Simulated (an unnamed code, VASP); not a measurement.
## Cross-check of Al35Ga13N48 (Ga_Al2) between VASP and the unnamed code

One calculation is typed for both programs; each brings its own data sets. How far apart do they land? The cell is taken from a series of runs on this material, whose earlier steps may have relaxed, scaled, displaced or heated it; both programs get it as it stands.

Program: the unnamed code. Level of theory: plane waves, with VASP 6.6.1 beside it; r2SCAN. Results are calculated unless marked as measured.

### Step 1. Starting point

The cell holds 96 atoms: 35 Al, 13 Ga and 48 N. Cell: a = 10.087 Å, b = 9.390 Å, c = 10.836 Å, α = 90.0°, β = 90.0°, γ = 90.0°. It derives from Al3GaN4 (Al3GaN4 (Pm)). Nearest the centre at fractional (0.501, 0.667, 0.666): Ga47 at 0.01 Å, N93 at 1.94 Å, N94 at 1.95 Å, N86 at 1.95 Å, N72 at 1.96 Å, Ga48 at 3.11 Å, Al34 at 3.11 Å, Al16 at 3.11 Å. The cell carries charge −1.

### Step 2. The unnamed code: single point, r2SCAN

The unnamed code runs on its default PAW (the set named soft_2) files.

A single point takes one fixed geometry, so differences don't come from the geometry; what else differs is listed under the comparison.

The input, input.yaml:

```yaml
crystal:
  checkpoint: "../qm1_M1.relax.run"
  host: checkpoint
total_charge: -1
basis:
  ecutwfc: 500
  xc_grid: 2
hamiltonian:
  xc: r2scan
kpoints:
  mp_grid: { grid: [1, 1, 1], shift: [0.25, 0.25, 0.25] }
magnetization:
  spin_polarized: true
  initial_magnetization: 1
  spin_locking: { lock_magnetization: hard }
scf:
  occupations: { method: fermi_dirac, width: 0.01 }
  max_iter: 100
output:
  forces: true
  eigenvalues: true
  charged_corrections:
    epsilon: [4.99, 4.79, 4.8]
    static_epsilon: [9.98, 8.63, 8.67]
    defect_position: [0.500544, 0.666667, 0.665846]
checkpoint:
  write: "../qm1_M1.r2scan.run"
  compress: false
  write_wavefunctions: false
  write_every: 100000
```

The run is started by

```console
dft run input.yaml --threads 4 --pin off --max-ram 7536MiB --backend cpu --events-out ev --progress --plain --runs-dir out
```

Numbers of over 12 decimals in the logs are rounded to 6 here.

Log:

```text
Warning: This run holds its total moment fixed (magnetization.spin_locking.lock_magnetization: hard) and mixes its density by anderson or broyden (scf.mixing.algorithm, typed or taken by auto). Slabs with a fixed moment have converged under broyden above another state at the same moment, at the default mixing steps and at smaller ones, and under scf.lower_state_search: standard, light or off a state that such a mixer [...]
crystal.checkpoint: the structure is that of <dir>, a `relax` run, at its step 5: its result, under pbesol at a charge of -1 e; 96 atoms read, 0 with a starting moment; this deck's functional is r2scan; no density is read with it (checkpoint.read); crystal.structure_sha256 for this input is
Engine: dft, aarch64-unknown-linux-gnu
Pseudopotentials: kind: paw
Pseudopotential: Al, paw, valence charge 3, recommended cutoff 500 eV (meta_gga), Al.paw
Pseudopotential: Ga, paw, valence charge 13, recommended cutoff 500 eV (meta_gga), Ga.paw
Pseudopotential: N, paw, valence charge 5, recommended cutoff 500 eV (meta_gga), N.paw
Functional definition: r2SCAN
  parameter k0 = 0.174
  parameter k1 = 0.065
  parameter a1 = 4.9479
  exchange = r2scan_x(k0 = k0, k1 = k1, a1 = a1)
  correlation = r2scan_c
Crystal: 96 atoms, lattice volume = 1026.364 Å³
Basis set: ecut = 500 eV, 25977 PW (Γ), exchange–correlation on 150×144×160 points (8 copies of the dense FFT grid, shifted against one another)
Bands: 354, of which v1, the nominal top of the filled ones, is band 258 counted from 1 (257 counted from 0)
Symmetry: 1 space group operations
Space group: P1 (ITA 1), of the structure as read, at distance tolerance 1.0e-4 Å
Magnetic group: BNS 1.1 (UNI 1), of the structure as read, at distance tolerance 1.0e-4 Å
k-points: 1
Non-local potential: Al, projectors of the file, l = 0: 2, l = 1: 2, l = 2: 1
Non-local potential: Ga, projectors of the file, l = 0: 2, l = 1: 2, l = 2: 3, l = 3: 1
Non-local potential: N, projectors of the file, l = 0: 2, l = 1: 2, l = 2: 1
PAW form: soft (Blöchl's): semilocal exchange-correlation on the pseudo side does not see the compensation charge
PAW frozen core: Al, regenerated for the run's functional (the file was generated under x = pbe(κ = 0.804, μ = 0.219515), c = pbe(β = 0.066725))
PAW frozen core: Ga, regenerated for the run's functional (the file was generated under x = pbe(κ = 0.804, μ = 0.219515), c = pbe(β = 0.066725))
PAW frozen core: N, regenerated for the run's functional (the file was generated under x = pbe(κ = 0.804, μ = 0.219515), c = pbe(β = 0.066725))
PAW one-centre angular grid: Al, 302 points (default); XC on 160 Gauss nodes
PAW one-centre angular grid: Ga, 590 points (default); XC on 160 Gauss nodes
PAW one-centre angular grid: N, 302 points (default); XC on 160 Gauss nodes
Initial density: superposition of atomic densities (chi_scale 0.1, normalization cell, long waves kept (reshape's long-wave potential 0.22 eV rms))
Starting moments: Σ|m| = 1 μB on 96 of 96 sites
Initial wavefunctions: pseudopotential atomic-orbital guess
Functional: x = r2scan, c = r2scan; τ floored in thin density (d = 2e-4 eV/Å³)
SCF iter   1: F=—  HF=-86814.904706 eV  |F-HF|=—  |Δ(HF+E_count)|=         —  Δρ=6.30e-2 (↑6.25e-2 ↓6.30e-2)  dr2=1.78e2  dr2_τ=5.61e0  dr2_m=7.62e-3  M=1.000 μB ∫|m|=1.022 μB  β_m=1.20  ethr=3.10e-3  ⟨swp⟩=6.0  Hψ=2646  notcnv=0  defer=125
preconditioner: auto → Resta (q_TF=auto, 2.432 Å⁻¹)  ε∞=3.4  [insulator: Δε(μ)=1.011 eV  Ē_g=16.820 eV  σ=0.010 eV  W_gap=1.00  n_scr=252 (ndim 8)  ℏωp=26.3 eV  f_vac=0.000  D(μ)=0.00/eV (n_scr^D=0)  ε∞_Penn≈3.4]
spin=Collinear: Resta preconditioning applied to the charge; magnetization (m = ρ↑ − ρ↓) channel mixes plain (no charge-response kernel on spin).
SCF iter   2: F=—  HF=-86781.544180 eV  |F-HF|=—  |Δ(HF+E_count)|=    3.34e1  Δρ=3.51e-2 (↑3.51e-2 ↓3.49e-2)  dr2=5.32e1  dr2_τ=4.04e-1  dr2_m=2.48e-4  M=1.000 μB ∫|m|=1.083 μB  β_m=1.20  ethr=3.10e-3  ⟨swp⟩=3.0  Hψ=1346  notcnv=0  defer=184  κ⁻¹=1.0e0(r=1)
SCF iter   3: F=—  HF=-86776.600211 eV  |F-HF|=—  |Δ(HF+E_count)|=    4.94e0  Δρ=1.72e-2 (↑1.71e-2 ↓1.72e-2)  dr2=7.69e0  dr2_τ=7.00e-2  dr2_m=1.48e-4  M=1.000 μB ∫|m|=1.106 μB  β_m=1.20  ethr=3.10e-3  ⟨swp⟩=7.0  Hψ=1880  notcnv=0  defer=184  κ⁻¹=7.0e-2(r=2)
[...]
atom  70  N      0.01039711    -0.01134482    -0.00278107
  atom  71  N      0.04327822     0.00884835     0.07424983
  atom  72  N      0.01912777     0.00775503    -0.06349986
  atom  73  Al     0.00078299    -0.00472323    -0.01992884
  atom  74  Al    -0.03296577     0.00826602    -0.00854626
  atom  75  Al    -0.01654065     0.00498631    -0.00160770
  atom  76  Ga     0.01990010     0.00217582     0.00632759
  atom  77  N     -0.05668148    -0.00706102    -0.00041497
  atom  78  N      0.02495553    -0.06282505    -0.03360212
  atom  79  N      0.04085343     0.01335785     0.06964586
  atom  80  N      0.02341545     0.00910725    -0.06101722
  atom  81  Al     0.01911296    -0.00206787    -0.01412696
  atom  82  Al    -0.03291648    -0.00127201     0.00052098
  atom  83  Al    -0.02329203    -0.00186250     0.01069196
  atom  84  Ga     0.01846212     0.00117117     0.00849658
  atom  85  N     -0.05688041    -0.00581041    -0.00098138
  atom  86  N      0.00921266    -0.00207834    -0.00512629
  atom  87  N      0.04339343     0.01222729     0.07303505
  atom  88  N      0.02078515     0.00915532    -0.06226540
  atom  89  Al     0.00121399     0.00274918    -0.02067875
  atom  90  Al    -0.03173360    -0.01616716    -0.01096813
  atom  91  Ga    -0.00117943     0.00075668     0.00477884
  atom  92  Ga     0.01063793    -0.00042233     0.01017259
  atom  93  N     -0.04346588    -0.00594123     0.07149805
  atom  94  N      0.02673934     0.05113372    -0.03326341
  atom  95  N      0.04194702     0.01383265     0.06931759
  atom  96  N      0.01750685     0.00758173    -0.06435574
  max |Σ_I F_I| component: 1.18e-1 eV/Å
--- Charged-cell corrections in eV (Makov–Payne, q = -1.000 e, ε = [4.990, 4.790, 4.800] of the electrons, [9.980, 8.630, 8.670] with the ions) ---
  F (periodic)     = -86777.223877  (uncorrected; the corrections below are reported, never added to it)
  E_corr1          = +0.414559  (monopole, q²α_M/2ε̄L, of the cell on which ε is isotropic)
  F Makov-Payne    = n/a  (the rows are of the electrons' constant alone; dft place-levels tells what screens the charge)
  no potential alignment in this run, which stands beside a crystal: run the host's input off dft write-host-input, and read the two finished runs by dft place-levels (neither reads a slab, a wire or a sheet, whose cell leaves a vacuum)
--- Band table (eV) ---
  k-point 0 ↑: bands = [... 254 lower, 7.2630, 7.4311, 7.4503, 12.4066, 12.9857, 13.2624, 13.4490, 13.4764, ... 92 higher]
  k-point 0 ↓: bands = [... 254 lower, 7.2817, 7.4477, 7.4672, 12.4635, 13.0248, 13.3067, 13.4827, 13.5250, ... 92 higher]
```

Wall time 2.3 min (4 threads of Arm Neoverse V1, shared host); peak memory 4.7 GiB.

In the SCF lines HF is the Harris–Foulkes energy and dr2 the Hartree energy of the density residual, in eV; the loop may stop once dr2 is under the threshold and the program's other checks hold. Hψ counts applications of the Hamiltonian.

### Step 3. VASP: single point, r2SCAN

The same cell, functional, mesh and smearing now go to VASP, with its own data sets.

Lines of VASP's logs that name or quote its potential files are left out.

The input, INCAR:

```
SYSTEM = Al35Ga13N48
PREC = Accurate
ENCUT = 580
EDIFF = 1E-06
NELM = 200
ISMEAR = -1
SIGMA = 0.01
LREAL = Auto
ALGO = Normal
METAGGA = R2SCAN
LASPH = .TRUE.
NELECT = 515
NBANDS = 328
ISPIN = 2
MAGMOM = 0 0 0 0 0 0 0 0 0 0 0 0 0 0 0 0 0 0 0 0 0 0 0 0 0 0 0 0 0 0 0 0 0 0 0 0 0 0 0 0 0 0 0 0 0 0 0 0 0.01 0.01 0.01 0.01 0.01 0.01 0.01 0.01 0.01 0.01 0.01 0.01 0.01 0.01 0.01 0.01 0.01 0.01 0.01 0.01 0.01 0.01 0.01 0.01 0.01 0.01 0.01 0.01 0.01 0.01 0.01 0.01 0.01 0.01 0.01 0.01 0.01 0.01 0.01 0.01 0.01 0.01 0.01 0.01 0.01 0.01 0.01 0.01
LORBIT = 11
LWAVE = .FALSE.
LCHARG = .FALSE.
ISIF = 2
ISYM = 0
NUPDOWN = 1
GGA_COMPAT = .FALSE.
LMIXTAU = .TRUE.
NCORE = 2
```

The input, POSCAR:

```
Al35Ga13N48
1.0
   10.0869203595      0.0000000000      0.0002527838
    0.0000000000      9.3901567821      0.0000000000
   -0.0064481587      0.0000000000     10.8360190400
Al Ga N
35 13 48
Direct
    0.2504983549      0.1662347495      0.0833603037
    0.0004237102      0.1664489847      0.4174192826
[... 7 atom lines left out ...]
    0.2492981849      0.4988259936      0.5831540679
[... 5 atom lines left out ...]
    0.2492872533      0.8336623159      0.5831561091
[... 7 atom lines left out ...]
    0.5006770719      0.0004511030      0.6656558550
[... 1 atom line left out ...]
    0.5003712690      0.4992974799      0.4167545356
[... 1 atom line left out ...]
    0.7515230994      0.4991385762      0.5832261588
    0.5003487995      0.4992871133      0.9181543174
    0.5007425922      0.3325439233      0.6656628623
[... 1 atom line left out ...]
    0.5003693794      0.8336144072      0.4167388717
[... 1 atom line left out ...]
    0.7514849129      0.8332948189      0.5832494582
    0.5002830572      0.8336552982      0.9181807515
[... 1 atom line left out ...]
    0.2498166285      0.9993773137      0.8329386894
[... 1 atom line left out ...]
    0.2498498303      0.3328211062      0.8329505114
    0.2499177706      0.6661361754      0.3330184392
    0.2486468514      0.6660763806      0.8337825534
[... 1 atom line left out ...]
    0.7497602174      0.9993929033      0.8329190423
[... 1 atom line left out ...]
    0.7498170403      0.3326989240      0.8329222536
    0.7498036210      0.6660724480      0.3328660431
    0.4997943265      0.6664923578      0.6655787934
    0.7507801663      0.6660516225      0.8332773239
[... 7 atom lines left out ...]
    0.3119108356      0.9994799914      0.6626851881
[... 2 atom lines left out ...]
    0.3126803668      0.4993371076      0.4201414234
[... 2 atom lines left out ...]
    0.0608116643      0.4994187586      0.5832291557
    0.3126734140      0.4993426326      0.9202036830
    0.3119841234      0.3328986489      0.6626989464
[... 2 atom lines left out ...]
    0.3126779114      0.8327768774      0.4201465904
[... 2 atom lines left out ...]
    0.0608317012      0.8336323344      0.5832662583
    0.3126147674      0.8326728263      0.9201824595
    0.3061492485      0.6661844182      0.6628810120
    0.5554070903      0.0002526262      0.3326344528
[... 3 atom lines left out ...]
    0.5552304724      0.9997685184      0.8330345335
    0.5617469255      0.1665272089      0.5835241177
[... 1 atom line left out ...]
    0.8123505238      0.9998123052      0.6628736700
    0.5553687714      0.3327323646      0.3326229704
[... 1 atom line left out ...]
    0.8130330788      0.4993364693      0.4195853341
[... 1 atom line left out ...]
    0.5552860734      0.3331787479      0.8330539803
    0.5634937059      0.4958256910      0.5814417964
    0.8129057654      0.4988518476      0.9203013079
    0.8123601593      0.3324532157      0.6628664203
    0.5553128899      0.6664790126      0.3330790497
    0.5617992384      0.8335066858      0.0840437981
    0.8129663177      0.8326570344      0.4196030488
[... 1 atom line left out ...]
    0.5570603278      0.6664959091      0.8370052144
    0.5634100576      0.8372290793      0.5814251918
    0.8129387251      0.8330556996      0.9202830401
    0.8119668349      0.6661417884      0.6626623660
```

The input, KPOINTS:

```
Points of the shifted mesh
1
Reciprocal
 0.2500000000  0.2500000000  0.2500000000 1
```

Potentials, in the order of the species: Al, Ga_d and N (PBE family, release 64).

The run is started by

```console
mpirun -np 8 vasp_std
```

Log:

```text
[banner, memory and clock lines left out]
running    8 mpi-ranks, on    1 nodes
[...]
|                                                                             |
|               ----> ADVICE to this user running VASP <----                  |
|                                                                             |
|     You enforced a specific xc type in the INCAR file but a different       |
|     [... a line on the potential file left out ...]
|     I HOPE YOU KNOW WHAT YOU ARE DOING!                                     |
|                                                                             |

 LDA part: xc-table for (None), standard interpolation
 POSCAR, INCAR and KPOINTS ok, starting setup
[...]
entering main loop
       N       E                     dE             d eps       ncg     rms          rms(c)
DAV:   1     0.797974291832E+04    0.79797E+04   -0.20466E+05  1312   0.225E+03
DAV:   2     0.136288799417E+04   -0.66169E+04   -0.61608E+04  1312   0.669E+02
DAV:   3    -0.883553696518E+03   -0.22464E+04   -0.20748E+04  1872   0.277E+02
DAV:   4    -0.115079211171E+04   -0.26724E+03   -0.26348E+03  1792   0.102E+02
DAV:   5    -0.116551914330E+04   -0.14727E+02   -0.14613E+02  1992   0.277E+01BRMIX: very serious problems
 the old and the new charge density differ
 old charge density:   514.00000 new  515.00001
    0.589E+01
DAV:   6    -0.993207033160E+03    0.17231E+03   -0.35021E+02  2280   0.569E+01    0.239E+01
DAV:   7    -0.950423774677E+03    0.42783E+02   -0.46882E+01  1496   0.159E+01    0.144E+01
DAV:   8    -0.989197262032E+03   -0.38773E+02   -0.16305E+01  1496   0.220E+01    0.567E+00
DAV:   9    -0.940851122689E+03    0.48346E+02   -0.10148E+01  1392   0.123E+01    0.222E+00
[...]
DAV:  34    -0.946990891164E+03    0.51895E-04   -0.30336E-04  2336   0.808E-02    0.945E-02
DAV:  35    -0.946990906522E+03   -0.15358E-04   -0.11151E-04  1448   0.269E-02    0.994E-02
DAV:  36    -0.946990906884E+03   -0.36194E-06   -0.30122E-06  1016   0.386E-03
   1 F= -.94699091E+03 E0= -.94699091E+03  d E =-.297334E-11  mag=     1.0000
```

From OUTCAR (step 3):

```text
  FREE ENERGIE OF THE ION-ELECTRON SYSTEM (eV)
  ---------------------------------------------------
  free  energy   TOTEN  =      -946.9909068844 eV

  energy  without entropy=     -946.9909068844  energy(sigma->0) =     -946.99090688

 magnetization (x)
# of ion       s       p       d       tot
------------------------------------------
    1        0.001  -0.000   0.000   0.001
    2        0.001   0.000   0.000   0.001
    3        0.001   0.000   0.000   0.001
    4        0.001  -0.000   0.000   0.001
    5        0.001   0.000   0.000   0.001
    6        0.001   0.000   0.000   0.001
    7        0.001  -0.000   0.000   0.001
    8        0.001  -0.000   0.000   0.001
    9        0.001   0.000   0.000   0.001
   10        0.001  -0.000   0.000   0.001
   11        0.001   0.000   0.000   0.001
   12        0.001   0.000   0.000   0.001
   13        0.001  -0.000   0.000   0.001
[...]
--------------------------------------------------
tot          0.431   0.181  -0.007   0.606
```

The run ends at a pressure of 3.04 GPa, with forces up to 0.18 eV/Å.

### Step 4. Side by side

Known differences besides the potentials themselves: VASP starts from the moments at which the unnamed code ended; VASP keeps PBE cores, the unnamed code makes them for the functional; the cutoff is 500 eV in the unnamed code and 580 eV in VASP (PREC = Accurate, projectors in real space). Total energies have different zeros and are not compared.

Compared:

```
                             quantity  unnamed  VASP  difference
total moment, fixed by the input (μB)    1.00  1.00        0.00
```

Forces on 9 of the 96 atoms, those with the largest forces and the largest differences (eV/Å; atoms numbered as in POSCAR):

```
atom        unnamed x, y, z           VASP x, y, z
 N59    0.039, 0.004, 0.067    0.090, 0.005, 0.146
 N63    0.038, 0.008, 0.070    0.090, 0.005, 0.149
 N71    0.038, 0.013, 0.070    0.091, 0.015, 0.148
 N75    0.041, 0.012, 0.072    0.091, 0.014, 0.149
 N83    0.043, 0.009, 0.074    0.094, 0.007, 0.151
 N87    0.041, 0.013, 0.070    0.092, 0.012, 0.149
 N91    0.043, 0.012, 0.073    0.094, 0.012, 0.151
 N93  -0.043, -0.006, 0.071  -0.100, -0.006, 0.145
 N95    0.042, 0.014, 0.069    0.094, 0.018, 0.147
```

The forces differ by 30 meV/Å r.m.s., which is 53.0 % of the r.m.s. force of 0.056 eV/Å (both taken over all components). VASP's last cycles still show a density residual of 1e-02, so its state may not be settled. The cell carries a charge of -1 e against a uniform background, so its pressure also hangs on how the neutralising background is counted, and in a defect's cell a gap may be the spacing between its levels.

### Step 5. What came out

| Quantity | Value |
| --- | --- |
| r.m.s. force difference (single point, r2SCAN) | 30 meV/Å |

What this shows: The r.m.s. force difference is 30 meV/Å (single point, r2SCAN), beyond the 12 meV/Å picked in this series as the mark of a large difference. What causes the difference of the single point, r2SCAN pair stays open here. How closely two codes agree says nothing of how well the functional describes the real material.

### Going back: the electronic cycle stopped too early

The electronic cycle of VASP's single point in step 3 ended like this:

```text
DAV:  34    -0.946990891164E+03    0.51895E-04   -0.30336E-04  2336   0.808E-02    0.945E-02
DAV:  35    -0.946990906522E+03   -0.15358E-04   -0.11151E-04  1448   0.269E-02    0.994E-02
DAV:  36    -0.946990906884E+03   -0.36194E-06   -0.30122E-06  1016   0.386E-03
```

It met EDIFF = 1e-06 eV while the density's residual, rms(c) in the last column, was still 0.0099. EDIFF only tests the change in energy from one step to the next, and that can pause while the density is still moving.

The rerun has a tighter EDIFF. Changes to INCAR:

```diff
-EDIFF = 1E-06
+EDIFF = 1E-09
-NELM = 200
+NELM = 300
```

VASP rounds the bands to 336 for these ranks. Started by `mpirun -np 32 vasp_std`, it ends with:

```text
DAV:  69    -0.946990627712E+03    0.21100E-08   -0.18310E-10   752   0.455E-05    0.143E-05
DAV:  70    -0.946990627713E+03   -0.10768E-08   -0.15148E-10   768   0.299E-05    0.199E-05
DAV:  71    -0.946990627713E+03   -0.72760E-10   -0.76793E-11   752   0.645E-05
   1 F= -.94699063E+03 E0= -.94699063E+03  d E =-.237799E-11  mag=     1.0000
```

Before and after:

| run | EDIFF (eV) | last rms(c) | energy (eV) | pressure (GPa) | moment of the cell (μB) | largest force (eV/Å) |
| --- | --- | --- | --- | --- | --- | --- |
| first run | 1e-06 | 9.9e-03 | -946.9909 | 3.04 | 1.000 | 0.179 |
| the same again | 1e-06 | 1.9e-03 | -946.9906 | 2.43 | 1.000 | 0.180 |
| test | 1e-08 | 7.0e-05 | -946.9906 | 2.41 | 1.000 | 0.180 |
| rerun | 1e-09 | 2.0e-06 | -946.9906 | 2.41 | 1.000 | 0.180 |

The last step of the series changes these results by at most 0.0001 eV, 0.01 GPa, 0.001 μB and 0.001 eV/Å, which is about how well the rerun is converged in this setting. The first run was on 8 MPI ranks of AMD EPYC 7R43 (Zen 3), shared host. The new runs used another build of VASP 6.6.1, on 32 MPI ranks of AMD EPYC (Zen 3) in a virtual machine, shared host.

The pressure goes from 3.04 to 2.41 GPa. Single force components change by up to 0.003 eV/Å. The new values replace the first ones. The other numbers above are still those of the first settings.

Beside the unnamed code, whose run is unchanged (differences are the unnamed code less VASP):

| quantity | unnamed code | VASP, first | VASP, rerun | difference, first | difference, rerun |
| --- | --- | --- | --- | --- | --- |
| moment of the cell (μB) | 1.000 | 1.000 | 1.000 | 0.000 | 0.000 |

The r.m.s. difference from the unnamed code's forces goes from 30 to 30 meV/Å.

[Lines on the potential files, build, host, timing and source positions are cut from VASP's logs without a mark.]

[Logs are printed without paths, hosts, clocks, repeated set-up lines and the standing remarks that a program may print on its own settings, such as how far it seeks lower states.]

[Hosts, paths, dates, database ids (printed as entryN), source tags and the programs' standing remarks are cut or masked in the printed files.]

[VASP runs that did not converge can be left out without a line of their own.]
